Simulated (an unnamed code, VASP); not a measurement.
# Cross-check of Te2Pt between VASP and the unnamed code

One calculation is typed for both programs; each brings its own data sets. How far apart do they land? The cell is taken from a series of runs on this material, whose earlier steps may have relaxed, scaled, displaced or heated it; both programs get it as it stands.

Main program and level: unnamed code; plane waves, with VASP 6.6.1 beside it; PBE.

### 1. The structure

The cell holds 3 atoms: 1 Pt and 2 Te. Its edges and angles: a = 3.982 Å, b = 3.923 Å, c = 31.000 Å, α = 90.0°, β = 90.0°, γ = 120.5°. Vacuum lies along c.

As a file:

```xyz
3
Lattice="3.9816 0.0000 0.0000 -1.9908 3.3806 0.0000 0.0000 0.0000 31.0000" Properties=species:S:1:pos:R:3
Pt    0.0000    2.2358   10.0000
Te    1.9908    1.1358   11.5258
Te    1.9908    1.1358    8.4742
```

### 2. VASP: zone-centre phonons, PBE

Second derivatives magnify differences that forces hide, and they need a tight electronic threshold.

Lines of VASP's logs that name or quote its potential files are left out.

INCAR reads:

```
SYSTEM = Te2Pt
PREC = Accurate
ENCUT = 500
EDIFF = 1E-08
NELM = 120
ISMEAR = 1
SIGMA = 0.2
LREAL = .FALSE.
ALGO = Normal
GGA = PE
NBANDS = 17
LASPH = .TRUE.
LORBIT = 11
LWAVE = .FALSE.
LCHARG = .FALSE.
ISIF = 2
LDIPOL = .TRUE.
IDIPOL = 3
DIPOL = 0.5 0.5 0.323
LVHAR = .TRUE.
IBRION = 8
GGA_COMPAT = .FALSE.
NELMDL = -8
KPAR = 2
```

POSCAR reads:

```
Te2Pt
1.0
    3.9816489193      0.0000000000      0.0000000000
   -1.9908244597      3.3805971697      0.0000000000
    0.0000000000      0.0000000000     31.0000000000
Pt Te
1 2
Direct
    0.3306797994      0.6613595987      0.3225806452
    0.6679934336      0.3359868673      0.3718007882
    0.6679934336      0.3359868673      0.2733605022
```

KPOINTS reads:

```
Automatic mesh
0
Gamma
12 12 1
0 0 0
```

Potentials, in the order of the species: Pt and Te (PBE family, release 64).

The run is started by

```bash
$ mpirun -np 2 vasp_std
```

Numbers of over 12 decimals in the logs are rounded to 6 here.

The log of the run:

```text
[banner, memory and clock lines left out]
running    2 mpi-ranks, on    1 nodes
 distrk:  each k-point on    1 cores,    2 groups
 distr:  one band on    1 cores,    1 groups

 POSCAR found type information on POSCAR PtTe
 POSCAR found :  2 types and       3 ions
 LDA part: xc-table for (Slater+PW92), standard interpolation
 POSCAR, INCAR and KPOINTS ok, starting setup
 FFT: planning ... GRIDC
 FFT: planning ... GRID_SOFT
 FFT: planning ... GRID
 WAVECAR not read
 entering main loop
       N       E                     dE             d eps       ncg     rms          rms(c)
DAV:   1     0.157782892003E+03    0.15778E+03   -0.62345E+03  1462   0.851E+02
DAV:   2     0.652643300653E+01   -0.15126E+03   -0.14334E+03  2384   0.143E+02
DAV:   3    -0.125094955160E+02   -0.19036E+02   -0.18742E+02  1825   0.617E+01
DAV:   4    -0.129035227201E+02   -0.39403E+00   -0.39291E+00  2118   0.106E+01
DAV:   5    -0.129095271808E+02   -0.60045E-02   -0.59607E-02  2348   0.130E+00
DAV:   6    -0.129096076675E+02   -0.80487E-04   -0.80422E-04  2193   0.111E-01
DAV:   7    -0.129096104896E+02   -0.28221E-05   -0.28221E-05  2398   0.190E-02
DAV:   8    -0.129096105530E+02   -0.63393E-07   -0.63302E-07  2234   0.218E-03    0.127E+01
DAV:   9    -0.126938032066E+02    0.21581E+00   -0.13261E+00  1498   0.897E+00    0.789E+00
DAV:  10    -0.127328711121E+02   -0.39068E-01   -0.12412E+00  1821   0.935E+00    0.269E+00
DAV:  11    -0.125819970989E+02    0.15087E+00   -0.55527E-01  1722   0.605E+00    0.397E-01
DAV:  12    -0.125844911876E+02   -0.24941E-02   -0.36899E-02  1874   0.110E+00    0.308E-01
DAV:  13    -0.125837295445E+02    0.76164E-03   -0.30119E-03  1911   0.429E-01    0.104E-01
DAV:  14    -0.125837434650E+02   -0.13920E-04   -0.10772E-04  1938   0.776E-02    0.597E-02
[...]
DAV:  24    -0.125838972458E+02   -0.64574E-06   -0.28721E-08  1438   0.505E-04    0.409E-04
DAV:  25    -0.125838975761E+02   -0.33036E-06   -0.33651E-09  1510   0.221E-04    0.238E-04
DAV:  26    -0.125838977302E+02   -0.15406E-06   -0.35699E-09  1515   0.449E-04    0.177E-04
DAV:  27    -0.125838978174E+02   -0.87211E-07   -0.11416E-10  1512   0.134E-04    0.163E-04
DAV:  28    -0.125838978574E+02   -0.39998E-07    0.17518E-11  1493   0.740E-05    0.847E-05
DAV:  29    -0.125838978804E+02   -0.22973E-07    0.49798E-10  1532   0.774E-05    0.423E-05
DAV:  30    -0.125838978975E+02   -0.17112E-07    0.52218E-10  1448   0.663E-05    0.160E-05
DAV:  31    -0.125838979017E+02   -0.41889E-08    0.59748E-10  1339   0.200E-05
   1 F= -.12583898E+02 E0= -.12581984E+02  d E =-.574118E-02
 Linear response reoptimize wavefunctions to high precision
DAV:   1    -0.125838979024E+02   -0.70622E-09    0.61883E-10  1217   0.109E-05
DAV:   2    -0.125838979024E+02    0.24556E-10    0.61916E-10  1332   0.335E-06
 Linear response DOF=           6
 Linear response progress:
  Degree of freedom:   1/  6
       N       E                     dE             d eps       ncg     rms          rms(c)
RMM:   1    -0.260009351800E+00   -0.26001E+00   -0.27543E-01  4608   0.326E+00
RMM:   2    -0.255642986444E+00    0.43664E-02   -0.61756E-03  3863   0.460E-01    0.162E-01
RMM:   3    -0.255788214644E+00   -0.14523E-03   -0.25561E-04  3805   0.102E-01    0.100E-01
RMM:   4    -0.256403629144E+00   -0.61541E-03   -0.38940E-04  3985   0.111E-01    0.174E-02
RMM:   5    -0.256332056624E+00    0.71573E-04   -0.21334E-05  4012   0.287E-02    0.783E-03
RMM:   6    -0.256309951275E+00    0.22105E-04   -0.39896E-06  4133   0.110E-02    0.166E-03
RMM:   7    -0.256299418635E+00    0.10533E-04   -0.87097E-07  4252   0.471E-03    0.981E-04
RMM:   8    -0.256289827574E+00    0.95911E-05   -0.18588E-07  4188   0.150E-03    0.190E-04
RMM:   9    -0.256288755517E+00    0.10721E-05   -0.46049E-08  4498   0.350E-04    0.108E-04
RMM:  10    -0.256288534598E+00    0.22092E-06   -0.12188E-07  4323   0.174E-04    0.283E-05
RMM:  11    -0.256288832057E+00   -0.29746E-06   -0.45716E-08  4595   0.641E-05    0.139E-05
RMM:  12    -0.256289066639E+00   -0.23458E-06   -0.82800E-09  4469   0.308E-05    0.443E-06
RMM:  13    -0.256289099953E+00   -0.33314E-07   -0.90789E-09  4583   0.202E-05    0.144E-06
[...]
RMM:  15    -0.256289080640E+00    0.23234E-08    0.22305E-09  3340   0.116E-05    0.155E-07
 first order change of Fermi-energy   0.66684E-03
 force on displaced ion       1 direction 1 :  -5.018  -0.035   0.000
 Linear response progress:
  Degree of freedom:   2/  6
       N       E                     dE             d eps       ncg     rms          rms(c)
RMM:   1    -0.259390832370E+00   -0.25939E+00   -0.27319E-01  2704   0.326E+00
RMM:   2    -0.255612908581E+00    0.37779E-02   -0.61219E-03  2247   0.458E-01    0.162E-01
RMM:   3    -0.255744196692E+00   -0.13129E-03   -0.26741E-04  2220   0.104E-01    0.998E-02
RMM:   4    -0.256354864058E+00   -0.61067E-03   -0.41201E-04  2371   0.114E-01    0.182E-02
RMM:   5    -0.256290967137E+00    0.63897E-04   -0.23801E-05  2434   0.299E-02    0.878E-03
RMM:   6    -0.256267730976E+00    0.23236E-04   -0.54968E-06  2424   0.134E-02    0.371E-03
RMM:   7    -0.256262832454E+00    0.48985E-05   -0.10122E-06  2508   0.522E-03    0.111E-03
RMM:   8    -0.256251139824E+00    0.11693E-04   -0.14714E-07  2526   0.191E-03    0.579E-04
[...]
RMM:  10    -0.274037512316E+00   -0.10027E-04   -0.39062E-07  2625   0.218E-03    0.115E-03
RMM:  11    -0.274052831686E+00   -0.15319E-04   -0.65681E-07  2546   0.246E-03    0.596E-04
RMM:  12    -0.274061800932E+00   -0.89692E-05    0.12029E-07  2666   0.131E-03    0.457E-04
RMM:  13    -0.274068486932E+00   -0.66860E-05   -0.16892E-09  2706   0.958E-04    0.300E-04
RMM:  14    -0.274072164307E+00   -0.36774E-05    0.40683E-08  2695   0.804E-04    0.143E-04
[...]
RMM:  19    -0.274068545712E+00    0.57805E-06   -0.21880E-09  2744   0.718E-05    0.720E-06
RMM:  20    -0.274068458044E+00    0.87668E-07    0.41004E-08  2662   0.291E-05    0.650E-06
RMM:  21    -0.274068477070E+00   -0.19026E-07    0.20067E-08  2584   0.211E-05    0.296E-06
RMM:  22    -0.274068499241E+00   -0.22172E-07    0.10631E-08  2473   0.147E-05    0.186E-06
RMM:  23    -0.274068542073E+00   -0.42831E-07    0.19983E-09  2365   0.133E-05    0.116E-06
RMM:  24    -0.274068572002E+00   -0.29929E-07    0.41874E-10  2254   0.123E-05    0.130E-06
RMM:  25    -0.274068604853E+00   -0.32852E-07   -0.12831E-08  2351   0.124E-05    0.327E-07
RMM:  26    -0.274068613804E+00   -0.89503E-08    0.45350E-09  1911   0.115E-05    0.388E-07
 first order change of Fermi-energy  -0.36333E-01
 force on displaced ion       1 direction 3 :  -0.000   0.004  -4.177
 Linear response progress:
  Degree of freedom:   4/  6
       N       E                     dE             d eps       ncg     rms          rms(c)
RMM:   1    -0.418798152030E-01   -0.41880E-01    0.31635E-02  6216   0.104E+00
RMM:   2    -0.412586353267E-01    0.62118E-03   -0.19738E-03  4116   0.225E-01    0.763E-02
RMM:   3    -0.411681090524E-01    0.90526E-04   -0.12516E-04  4091   0.614E-02    0.489E-02
RMM:   4    -0.410927187909E-01    0.75390E-04   -0.25347E-05  4301   0.277E-02    0.172E-02
RMM:   5    -0.410730600803E-01    0.19659E-04   -0.24724E-06  4402   0.936E-03    0.467E-03
RMM:   6    -0.410725027377E-01    0.55734E-06   -0.37454E-07  4485   0.345E-03    0.176E-03
RMM:   7    -0.410724188587E-01    0.83879E-07   -0.49961E-08  4544   0.851E-04    0.116E-03
RMM:   8    -0.410721117883E-01    0.30707E-06   -0.23483E-07  4477   0.479E-04    0.345E-04
RMM:   9    -0.410719374755E-01    0.17431E-06   -0.87431E-08  4479   0.343E-04    0.829E-05
RMM:  10    -0.410719291437E-01    0.83319E-08   -0.14427E-07  4586   0.932E-05    0.395E-05
RMM:  11    -0.410719554852E-01   -0.26342E-07   -0.45280E-08  4493   0.492E-05    0.106E-05
RMM:  12    -0.410719799350E-01   -0.24450E-07   -0.36596E-08  4584   0.251E-05    0.511E-06
RMM:  13    -0.410719877864E-01   -0.78514E-08   -0.19079E-08  4584   0.144E-05    0.291E-06
 first order change of Fermi-energy  -0.46372E-03
 force on displaced ion       2 direction 1 :  -3.052  -0.010   0.003
 Linear response progress:
  Degree of freedom:   5/  6
       N       E                     dE             d eps       ncg     rms          rms(c)
RMM:   1    -0.415731087688E-01   -0.41573E-01    0.28800E-02  3582   0.103E+00
RMM:   2    -0.408886032634E-01    0.68451E-03   -0.18818E-03  2393   0.223E-01    0.738E-02
RMM:   3    -0.407986294204E-01    0.89974E-04   -0.11468E-04  2379   0.603E-02    0.469E-02
RMM:   4    -0.407200313885E-01    0.78598E-04   -0.23542E-05  2522   0.269E-02    0.176E-02
RMM:   5    -0.406983453371E-01    0.21686E-04   -0.66963E-06  2585   0.130E-02    0.748E-03
RMM:   6    -0.406946424678E-01    0.37029E-05   -0.35947E-06  2566   0.657E-03    0.353E-03
RMM:   7    -0.406943011241E-01    0.34134E-06   -0.13966E-07  2584   0.245E-03    0.963E-04
RMM:   8    -0.406940324262E-01    0.26870E-06   -0.72129E-08  2626   0.720E-04    0.489E-04
RMM:   9    -0.406936626550E-01    0.36977E-06    0.69103E-08  2599   0.446E-04    0.113E-04
RMM:  10    -0.406935281267E-01    0.13453E-06    0.44407E-08  2629   0.146E-04    0.469E-05
RMM:  11    -0.406934794779E-01    0.48649E-07   -0.16099E-08  2619   0.754E-05    0.155E-05
RMM:  12    -0.406934803724E-01   -0.89458E-09   -0.16155E-08  2655   0.375E-05    0.113E-05
 first order change of Fermi-energy  -0.23906E-01
 force on displaced ion       2 direction 2 :   0.000  -3.006  -0.000
 Linear response progress:
  Degree of freedom:   6/  6
       N       E                     dE             d eps       ncg     rms          rms(c)
RMM:   1    -0.749429518763E-01   -0.74943E-01    0.89748E-02  4104   0.118E+00
RMM:   2    -0.733750207512E-01    0.15679E-02   -0.31419E-03  2539   0.334E-01    0.270E-01
RMM:   3    -0.725799220646E-01    0.79510E-03   -0.18613E-02  2732   0.446E-01    0.290E-01
RMM:   4    -0.682371292010E-01    0.43428E-02   -0.29395E-03  2538   0.200E-01    0.106E-01
RMM:   5    -0.681770135382E-01    0.60116E-04   -0.29484E-04  2546   0.721E-02    0.244E-02
RMM:   6    -0.682341841617E-01   -0.57171E-04   -0.84784E-06  2580   0.158E-02    0.172E-02
RMM:   7    -0.683371683187E-01   -0.10298E-03   -0.48595E-06  2599   0.112E-02    0.430E-03
RMM:   8    -0.683671374447E-01   -0.29969E-04   -0.14077E-06  2610   0.589E-03    0.260E-03
RMM:   9    -0.683766098495E-01   -0.94724E-05   -0.16552E-07  2607   0.224E-03    0.180E-03
RMM:  10    -0.684323179059E-01   -0.55708E-04   -0.19499E-06  2636   0.418E-03    0.109E-03
RMM:  11    -0.684322752408E-01    0.42665E-07    0.16515E-07  2637   0.658E-04    0.922E-04
RMM:  12    -0.684494345844E-01   -0.17159E-04   -0.27473E-08  2604   0.127E-03    0.485E-04
RMM:  13    -0.684635641610E-01   -0.14130E-04    0.37235E-07  2726   0.103E-03    0.533E-04
RMM:  14    -0.684666863561E-01   -0.31222E-05   -0.85209E-08  2874   0.921E-04    0.753E-04
RMM:  15    -0.684671038479E-01   -0.41749E-06    0.49567E-08  2732   0.294E-04    0.429E-04
RMM:  16    -0.684671981179E-01   -0.94270E-07    0.24325E-07  2824   0.295E-04    0.234E-04
RMM:  17    -0.684666478940E-01    0.55022E-06    0.47082E-07  2846   0.154E-04    0.231E-04
RMM:  18    -0.684658209237E-01    0.82697E-06    0.11353E-07  2887   0.145E-04    0.890E-05
RMM:  19    -0.684652490235E-01    0.57190E-06    0.13761E-07  2797   0.736E-05    0.133E-05
RMM:  20    -0.684650161223E-01    0.23290E-06   -0.74443E-08  2791   0.456E-05    0.430E-06
RMM:  21    -0.684649031647E-01    0.11296E-06    0.18282E-08  2761   0.292E-05    0.318E-06
RMM:  22    -0.684649075576E-01   -0.43929E-08    0.24456E-08  2452   0.163E-05    0.219E-06
 first order change of Fermi-energy  -0.12156E+01
 force on displaced ion       2 direction 3 :   0.000  -0.031  -7.259
 Linear response finished
```

OUTCAR, selected parts (step 2):

```text
ion  position               nearest neighbor table
   1  0.331  0.661  0.323-   2 2.74   3 2.74   2 2.74   3 2.74   2 2.74   3 2.74
   2  0.668  0.336  0.372-   1 2.74   1 2.74   1 2.74   3 3.05
   3  0.668  0.336  0.273-   1 2.74   1 2.74   1 2.74   2 3.05

  LATTYP: Found a base centered orthorhombic cell.
 ALAT       =     3.9816489193
 B/A-ratio  =     1.6980890270
 C/A-ratio  =     7.7857190898

 Subroutine GETGRP returns: Found  4 space group operations
 (whereof  2 operations were pure point group operations)

The static configuration has the point symmetry C_1h.
 The point group associated with its full space group is C_2v.

 Found     43 irreducible k-points:

   k-points           NKPTS =     43   k-points in BZ     NKDIM =     43   number of bands    NBANDS=     17

   dimension x,y,z NGX =    30 NGY =   30 NGZ =  240
   dimension x,y,z NGXF=    60 NGYF=   60 NGZF=  480

   ENCUT  =  500.0 eV  36.75 Ry    6.06 a.u.   7.26  7.15 56.52*2*pi/ulx,y,z

   NELECT =      22.0000    total number of electrons

 k-points in reciprocal lattice and weights: Automatic mesh
   0.00000000  0.00000000  0.00000000       0.007
   0.08333333  0.00000000  0.00000000       0.028
   0.16666667 -0.00000000  0.00000000       0.028
   0.25000000  0.00000000  0.00000000       0.028
   0.33333333 -0.00000000  0.00000000       0.028
   0.41666667 -0.00000000  0.00000000       0.028
   0.50000000  0.00000000  0.00000000       0.014
   0.00000000  0.08333333  0.00000000       0.014
   0.08333333  0.08333333  0.00000000       0.028
[...]
0.16666667  0.41666667  0.00000000       0.014
   0.00000000  0.50000000  0.00000000       0.007

 dipolmoment           0.000000      0.000000      0.000000 electrons x Angstroem

 average (electrostatic) potential at core
       1 -76.2732       2 -97.2237       3 -97.2237

  Total       -0.7027836     -0.2869240     -0.0633204      0.0000000      0.0000000      0.0000000
  in kB       -2.6984482     -1.1016901     -0.2431287      0.0000000      0.0000000      0.0000000
  external PRESSURE =      -1.3477557 kB  Pullay stress =       0.0000000 kB

  energy-cutoff  :      500.00
  volume of cell :      417.27
      direct lattice vectors                 reciprocal lattice vectors
     3.981648919  0.000000000  0.000000000     0.251152229  0.147902863  0.000000000
    -1.990824460  3.380597170  0.000000000     0.000000000  0.295805726  0.000000000
     0.000000000  0.000000000 31.000000000     0.000000000  0.000000000  0.032258065

 POSITION                                       TOTAL-FORCE (eV/Angst)
 -----------------------------------------------------------------------------------
      0.00000      2.23579     10.00000        -0.000000      0.001587      0.000000
      1.99082      1.13584     11.52582         0.000000     -0.000794     -0.016286
      1.99082      1.13584      8.47418         0.000000     -0.000794      0.016286
 -----------------------------------------------------------------------------------
    total drift:                                0.000000      0.000159      0.000015

 Eigenvectors and eigenvalues of the dynamical matrix
 ----------------------------------------------------

   1 f  =    4.616153 THz    29.004146 2PiTHz  153.978294 cm-1    19.090867 meV
             X         Y         Z           dx          dy          dz
      0.000000  2.235790 10.000000    -0.000000    0.030426    0.000000
      1.990824  1.135836 11.525824     0.000000   -0.018724   -0.706531
      1.990824  1.135836  8.474176     0.000000   -0.018724    0.706531

   2 f  =    3.456415 THz    21.717293 2PiTHz  115.293581 cm-1    14.294576 meV
             X         Y         Z           dx          dy          dz
      0.000000  2.235790 10.000000    -0.000000    0.000000   -0.667302
      1.990824  1.135836 11.525824     0.000000   -0.048167    0.524437
      1.990824  1.135836  8.474176    -0.000000    0.048167    0.524437

   3 f  =    3.330206 THz    20.924301 2PiTHz  111.083713 cm-1    13.772619 meV
             X         Y         Z           dx          dy          dz
      0.000000  2.235790 10.000000     0.752881   -0.000000   -0.000000
      1.990824  1.135836 11.525824    -0.465387    0.000000   -0.000000
      1.990824  1.135836  8.474176    -0.465387    0.000000    0.000000

   4 f  =    3.307988 THz    20.784703 2PiTHz  110.342609 cm-1    13.680734 meV
             X         Y         Z           dx          dy          dz
      0.000000  2.235790 10.000000     0.000000    0.752434    0.000000
      1.990824  1.135836 11.525824    -0.000000   -0.464875    0.028522
      1.990824  1.135836  8.474176    -0.000000   -0.464875   -0.028522

   5 f  =    2.624271 THz    16.488779 2PiTHz   87.536246 cm-1    10.853106 meV
             X         Y         Z           dx          dy          dz
      0.000000  2.235790 10.000000     0.000000   -0.000000   -0.000000
      1.990824  1.135836 11.525824    -0.707107    0.000000    0.000000
      1.990824  1.135836  8.474176     0.707107   -0.000000    0.000000

   6 f  =    2.597182 THz    16.318575 2PiTHz   86.632664 cm-1    10.741077 meV
             X         Y         Z           dx          dy          dz
      0.000000  2.235790 10.000000    -0.000000   -0.000000   -0.037699
      1.990824  1.135836 11.525824     0.000000    0.705425    0.040805
      1.990824  1.135836  8.474176    -0.000000   -0.705425    0.040805

   7 f/i=    0.000240 THz     0.001508 2PiTHz    0.008003 cm-1     0.000992 meV
             X         Y         Z           dx          dy          dz
      0.000000  2.235790 10.000000     0.658157   -0.000000    0.000000
      1.990824  1.135836 11.525824     0.532367   -0.000000   -0.000000
      1.990824  1.135836  8.474176     0.532367   -0.000000    0.000000

   8 f/i=    0.001149 THz     0.007222 2PiTHz    0.038338 cm-1     0.004753 meV
             X         Y         Z           dx          dy          dz
      0.000000  2.235790 10.000000     0.000000    0.657965    0.000000
      1.990824  1.135836 11.525824     0.000000    0.532486    0.000055
      1.990824  1.135836  8.474176     0.000000    0.532486   -0.000055

   9 f/i=    0.417625 THz     2.624014 2PiTHz   13.930464 cm-1     1.727157 meV
             X         Y         Z           dx          dy          dz
      0.000000  2.235790 10.000000     0.000000    0.000000   -0.743832
      1.990824  1.135836 11.525824    -0.000000    0.007459   -0.472548
      1.990824  1.135836  8.474176     0.000000   -0.007459   -0.472548

 ELASTIC MODULI CONTR FROM IONIC RELAXATION (kBar)
 Direction    XX          YY          ZZ          XY          YZ          ZX
 --------------------------------------------------------------------------------
 XX        -126.9193    -55.4451   -135.1894      0.0000     -0.0000     -0.0000
 YY         -55.4451   -109.9397   -126.7795      0.0000     -0.0000     -0.0000
 ZZ        -135.1894   -126.7795   -197.5016      0.0000     -0.0000     -0.0000
 XY           0.0000      0.0000      0.0000    -33.9239      0.0000     -0.0000
 YZ          -0.0000     -0.0000     -0.0000      0.0000    -58.1174      0.0000
 ZX          -0.0000     -0.0000     -0.0000     -0.0000      0.0000    -56.8246
 --------------------------------------------------------------------------------

 vacuum level on the upper side and lower side of the slab         2.254         2.254
```

Energies printed during the response cycles are not total energies of the cell.

### A fault in the set-up: the dipole correction in a response run

The input of VASP's phonon run in step 2 combines linear response (IBRION = 8) with the dipole correction (LDIPOL). VASP doesn't warn of that, but in this version the combination can spoil the modes that move atoms along the normal. The modes show it: a free slab can be moved in any direction at no cost, so three of them must be zero, yet only two lie within 10 cm⁻¹ of zero.

The rerun leaves the dipole correction out. Changes to INCAR:

```diff
-LDIPOL = .TRUE.
-IDIPOL = 3
-DIPOL = 0.5 0.5 0.323
-LVHAR = .TRUE.
-KPAR = 2
+KPAR = 8
```

KPAR shares the k points among the ranks. The runs of the test:

| run | LDIPOL |
| --- | --- |
| first run | on |
| rerun | off |
| finite displacements | on |

The modes in cm⁻¹, with imaginary ones negative and each column sorted, so that a row need not be the same vibration throughout:

| no. | first run | rerun | finite displacements |
| --- | --- | --- | --- |
| 1 | -13.9 | 0.0 | -0.1 |
| 2 | 0.0 | 0.0 | 0.0 |
| 3 | 0.0 | 0.0 | 0.0 |
| 4 | 86.6 | 86.6 | 86.6 |
| 5 | 87.5 | 87.5 | 87.4 |
| 6 | 110.3 | 110.3 | 110.4 |
| 7 | 111.1 | 111.1 | 111.2 |
| 8 | 115.3 | 115.0 | 115.0 |
| 9 | 154.0 | 154.0 | 154.0 |

Finite displacements (IBRION = 6) are an independent check, and do work with the dipole correction. Row by row, the rerun and that check differ by at most 0.2 cm⁻¹. Differences are taken before rounding. The first run was on 2 MPI ranks of AMD EPYC 9R45 (Zen 5), shared host. The new runs used another build of VASP 6.6.1, on 8 MPI ranks of AMD EPYC (Zen 4) in a virtual machine, shared host.

Row by row, the first run and the rerun differ most at no. 1 (-13.9 against 0.0 cm⁻¹). These values supersede the first ones. Other numbers and conclusions above still rest on the first settings, and may be off too.

(Continued in part 2 of 2.)

[Lines on the potential files, build, host, timing and source positions are cut from VASP's logs without a mark.]

[Logs are printed without paths, hosts, clocks, repeated set-up lines and the standing remarks that a program may print on its own settings, such as how far it seeks lower states.]

[Hosts, paths, dates, database ids (printed as entryN), source tags and the programs' standing remarks are cut or masked in the printed files.]

[VASP runs that did not converge can be left out without a line of their own.]
